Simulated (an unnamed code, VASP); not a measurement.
# GaP: VASP beside the unnamed code, part 2 of 2

One calculation is typed for both programs; each brings its own data sets. How far apart do they land? The cell is taken from a series of runs on this material, whose earlier steps may have relaxed, scaled, displaced or heated it; both programs get it as it stands.

VASP 6.6.1 and the unnamed code.

So far: Set-up; VASP: relaxation of cell and atoms, PBE; the unnamed code: relaxation of cell and atoms, PBE; Comparison.

### Step 5. The unnamed code: zone-centre phonons, PBE

Level of this step: the unnamed code beside VASP: Kohn-Sham DFT, plane waves, PBE (unnamed code).

Second derivatives magnify differences that forces hide, and they need a tight electronic threshold.

The cell is taken from a series of runs on this material, whose earlier steps may have relaxed, scaled, displaced or heated it; both programs get it as it stands.

Input file input.yaml:

```yaml
crystal:
  lattice:
    - [0.0, 2.7542415935, 2.7542415935]
    - [2.7542415935, 0.0, 2.7542415935]
    - [2.7542415935, 2.7542415935, 0.0]
  atoms:
    - { symbol: Ga, position: [0.0, 0.0, 0.0] }
    - { symbol: P, position: [0.25, 0.25, 0.25] }
kpoints:
  mp_grid: { grid: [8, 8, 8] }
hamiltonian:
  xc: pbe
  pseudopotentials: { kind: nc, accuracy: standard }
scf:
  occupations: { method: fixed }
output:
  eigenvalues: true
phonons:
  method: dfpt
  dielectric: true
  rigid_motions: translations
```

The run is started by

```console
$ dft run input.yaml --threads 4 --pin off --max-ram 7168MiB --backend cpu --events-out ev --progress --plain --runs-dir out
```

Numbers of over 12 decimals in the logs are rounded to 6 here.

The program printed:

```text
[...]
Crystal: 2 atoms, lattice volume = 41.787 Å³
Basis set: ecut = 1088.45545 eV, 3479 PW (Γ), exchange–correlation on 90×90×90 points (8 copies of the dense FFT grid, shifted against one another)
Bands: 13, of which v1, the nominal top of the filled ones, is band 9 counted from 1 (8 counted from 0)
Symmetry: 24 space group operations
k-points: 95 of 512 (irreducible under 4 space group operations, time reversal used)
[...]
optical modes at Γ + LO–TO along q̂ = [1.0000, 0.0000, 0.0000]:
      ω (cm⁻¹)  modes    IR ((D/Å)²/amu)
[...]
optical modes at Γ + LO–TO along q̂ = [0.0000, 1.0000, 0.0000]:
      ω (cm⁻¹)  modes    IR ((D/Å)²/amu)
        344.83      2            10.4199
        379.13      1             5.2100
  optical modes at Γ + LO–TO along q̂ = [0.0000, 0.0000, 1.0000]:
      ω (cm⁻¹)  modes    IR ((D/Å)²/amu)
        344.83      2            10.4199
        379.13      1             5.2100
[key lines of the parts left out:]
SCF converged after 9 iterations
Free energy (F): -2270.218424 eV
Fermi energy:    7.202705 eV
```

Wall time 32 s (4 threads of Arm Neoverse V2, shared host); peak memory 1 GiB.

### Step 6. VASP: zone-centre phonons, PBE

The same cell, functional and mesh now go to VASP, with its own data sets.

Input file INCAR:

```
SYSTEM = GaP
PREC = Accurate
ENCUT = 500
EDIFF = 1E-08
NELM = 120
ISMEAR = 0
SIGMA = 0.01
LREAL = .FALSE.
ALGO = Normal
GGA = PE
NBANDS = 15
LORBIT = 11
LWAVE = .FALSE.
LCHARG = .FALSE.
ISIF = 2
IBRION = 8
LEPSILON = .TRUE.
LASPH = .TRUE.
GGA_COMPAT = .FALSE.
EFERMI = MIDGAP
KPAR = 2
```

Input file POSCAR:

```
GaP
1.0
    0.0000000000      2.7542415935      2.7542415935
    2.7542415935      0.0000000000      2.7542415935
    2.7542415935      2.7542415935      0.0000000000
Ga P
1 1
Direct
    0.0000000000      0.0000000000      0.0000000000
    0.2500000000      0.2500000000      0.2500000000
```

Input file KPOINTS:

```
Automatic mesh
0
Gamma
8 8 8
0 0 0
```

Potentials, in the order of the species: Ga_d and P (PBE family, release 64).

The run is started by

```console
$ mpirun -np 2 vasp_std
```

The program printed:

```text
[... set-up lines as in an earlier step ...]
 entering main loop
       N       E                     dE             d eps       ncg     rms          rms(c)
DAV:   1     0.798848499784E+02    0.79885E+02   -0.90033E+03   894   0.169E+03
DAV:   2    -0.333980120936E+01   -0.83225E+02   -0.79941E+02   996   0.307E+02
DAV:   3    -0.928239192872E+01   -0.59426E+01   -0.59237E+01  1045   0.671E+01
DAV:   4    -0.938381239150E+01   -0.10142E+00   -0.10138E+00  1142   0.951E+00
[...]
DAV:  12    -0.912544387788E+01    0.39533E-06   -0.31640E-06  1118   0.246E-02    0.239E-03
DAV:  13    -0.912544422588E+01   -0.34800E-06   -0.98244E-07  1073   0.893E-03    0.181E-03
DAV:  14    -0.912544422919E+01   -0.33097E-08   -0.40554E-08  1109   0.186E-03
   1 F= -.91254442E+01 E0= -.91254442E+01  d E =0.000000E+00
 Linear response reoptimize wavefunctions to high precision
DAV:   1    -0.912544423030E+01   -0.11123E-08   -0.42274E-09  1058   0.506E-04
DAV:   2    -0.912544423031E+01   -0.72760E-11   -0.15901E-10   715   0.102E-04
 Linear response G [H, r] |phi>, progress :
  Direction:   1
[...]
RMM:  17    -0.162861125205E+00    0.38618E-08    0.98271E-08  3604   0.153E-05    0.716E-08
 first order change of Fermi-energy  -0.10410E+01
 force on displaced ion       1 direction 1 :  -9.284   0.000   0.000
 Born effective charge ion    1 direction 1 :   2.214   0.000   0.000
 Linear response progress:
  Degree of freedom:   2/  2
       N       E                     dE             d eps       ncg     rms          rms(c)
RMM:   1    -0.506697199515E-01   -0.50670E-01    0.10031E-02  6358   0.173E+00
RMM:   2    -0.472988852998E-01    0.33708E-02   -0.53036E-03  5195   0.490E-01    0.115E-01
RMM:   3    -0.474257981612E-01   -0.12691E-03   -0.34936E-04  5680   0.153E-01    0.580E-02
RMM:   4    -0.477869454288E-01   -0.36115E-03   -0.27052E-05  5655   0.601E-02    0.114E-02
[...]
RMM:  10    -0.478059139754E-01   -0.59152E-07    0.30004E-08  5812   0.106E-04    0.758E-06
RMM:  11    -0.478059433212E-01   -0.29346E-07    0.12904E-09  5853   0.476E-05    0.648E-06
RMM:  12    -0.478059465563E-01   -0.32351E-08    0.40610E-09  5852   0.225E-05    0.156E-06
 first order change of Fermi-energy   0.10414E+01
 force on displaced ion       2 direction 1 :  -9.287   0.000   0.000
 Born effective charge ion    2 direction 1 :  -2.344   0.000   0.000
 Born effective charges drift removed
 Linear response finished
```

From OUTCAR (step 6):

```text
  Total       -0.0311510     -0.0311510     -0.0311510      0.0000000     -0.0000000      0.0000000
  in kB       -1.1943927     -1.1943927     -1.1943927      0.0000000     -0.0000000      0.0000000
  external PRESSURE =      -1.1943927 kB  Pullay stress =       0.0000000 kB

 POSITION                                       TOTAL-FORCE (eV/Angst)
 -----------------------------------------------------------------------------------
      0.00000      0.00000      0.00000         0.000000      0.000000      0.000000
      1.37712      1.37712      1.37712        -0.000000     -0.000000     -0.000000
 -----------------------------------------------------------------------------------
    total drift:                                0.000001      0.000001      0.000001

 MACROSCOPIC STATIC DIELECTRIC TENSOR (including local field effects in DFT)
 ------------------------------------------------------
          11.632701    -0.000000    -0.000000
           0.000000    11.632701    -0.000000
          -0.000000     0.000000    11.632701
 ------------------------------------------------------

 MACROSCOPIC STATIC DIELECTRIC TENSOR IONIC CONTRIBUTION
 ------------------------------------------------------
           2.416637     0.000000     0.000000
           0.000000     2.416637    -0.000000
           0.000000    -0.000000     2.416637
 ------------------------------------------------------

[... 1 part as in an earlier step ...]

[... 1 further part left out ...]
```

The dielectric response converges more slowly with the mesh than energies do, so tensor and charges may still move on a finer one.

### Step 7. Side by side

What differs besides the data sets and the points named for the pairs above, as far as they apply: VASP's response is taken on the typed mesh, the unnamed code refines its own for the field response alone. Total energies have different zeros and are not compared.

Both answers:

| quantity | unnamed code | VASP | difference |
| --- | --- | --- | --- |
| ε∞ xx | 10.71 | 11.63 | -7.94 % |
| ε∞ yy | 10.71 | 11.63 | -7.94 % |
| ε∞ zz | 10.71 | 11.63 | -7.94 % |
| Born charge of Ga1 (mean of the diagonal) (e) | 2.20 | 2.28 | -0.08 |
| Born charge of P2 (mean of the diagonal) (e) | -2.20 | -2.28 | +0.08 |
| optical mode 1 to 3 (cm⁻¹) | 344.8 | 343.1 | +0.49 % |

Modes are paired by rising frequency, not by their patterns, so a pair may set unlike modes beside each other; they are those without the splitting of longitudinal modes.

### Step 8. Results

| Item | Value |
| --- | --- |
| difference in volume (relaxation of cell and atoms, PBE) | 0.17 % |
| difference in ε∞ xx (zone-centre phonons, PBE) | -7.9 % |

What this shows: The difference in ε∞ xx is -7.9 % (zone-centre phonons, PBE), beyond the 5 % picked in this series as the mark of a large difference. What causes the difference of the zone-centre phonons, PBE pair stays open here. Such differences can come from data sets, numerical settings and the points named under the comparisons, not from the functional's error against experiment.

### Correction: too coarse a k mesh for the dielectric tensor

The dielectric tensor of VASP's phonon run in step 6 comes from a 8×8×8 mesh. It converges far more slowly with the k mesh than the energy does, because the transitions with the least energy weigh most and often lie in a small part of the zone. VASP doesn't warn of that, so only denser meshes can show it.

The rerun has a denser mesh (without the modes, to save time). Changes to INCAR:

```diff
-IBRION = 8
```

KPOINTS:

```
Automatic mesh
0
Gamma
24 24 24
0 0 0
```

VASP rounds the bands to 16 for these ranks. The runs side by side:

| run | k mesh | ε∞ xx | Born charge xx of the first Ga (e) | Born charge xx of the first P (e) |
| --- | --- | --- | --- | --- |
| first run | 8×8×8 | 11.633 | 2.276 | -2.276 |
| the same again | 8×8×8 | 11.633 | 2.276 | -2.276 |
| test | 12×12×12 | 10.768 | 2.224 | -2.224 |
| test | 16×16×16 | 10.653 | 2.219 | -2.219 |
| rerun | 24×24×24 | 10.632 | 2.219 | -2.219 |

The last two rows agree within 0.022 in ε∞ and 0.001 e, so these results are converged in this setting to about that. The first run was on 2 MPI ranks of AMD EPYC 7R43 (Zen 3), shared host. The new runs used another build of VASP 6.6.1, on 16 MPI ranks of AMD EPYC (Zen 4) in a virtual machine, shared host.

ε∞ xx goes from 11.633 to 10.632 (-8.6 %), the Born charge xx of the first Ga goes from 2.276 to 2.219 e (-2.5 %) and the Born charge xx of the first P goes from -2.276 to -2.219 e (-2.5 %). The new values replace the first ones. The other numbers above are still those of the first settings.

Beside the unnamed code, whose run is unchanged and keeps its own mesh (differences are the unnamed code less VASP):

| quantity | unnamed code | VASP, first | VASP, rerun | difference, first | difference, rerun |
| --- | --- | --- | --- | --- | --- |
| ε∞ xx | 10.709 | 11.633 | 10.632 | -0.924 | +0.077 |
| mean Born charge of the first Ga (e) | 2.201 | 2.276 | 2.219 | -0.076 | -0.018 |
| mean Born charge of the first P (e) | -2.201 | -2.276 | -2.219 | +0.076 | +0.018 |

The rerun lies closer to the unnamed code in every row, so VASP's set-up was at least part of the first difference there.

[Lines on the potential files, build, host, timing and source positions are cut from VASP's logs without a mark.]

[Logs are printed without paths, hosts, clocks, repeated set-up lines and the standing remarks that a program may print on its own settings, such as how far it seeks lower states.]

[Hosts, paths, dates, database ids (printed as entryN), source tags and the programs' standing remarks are cut or masked in the printed files.]
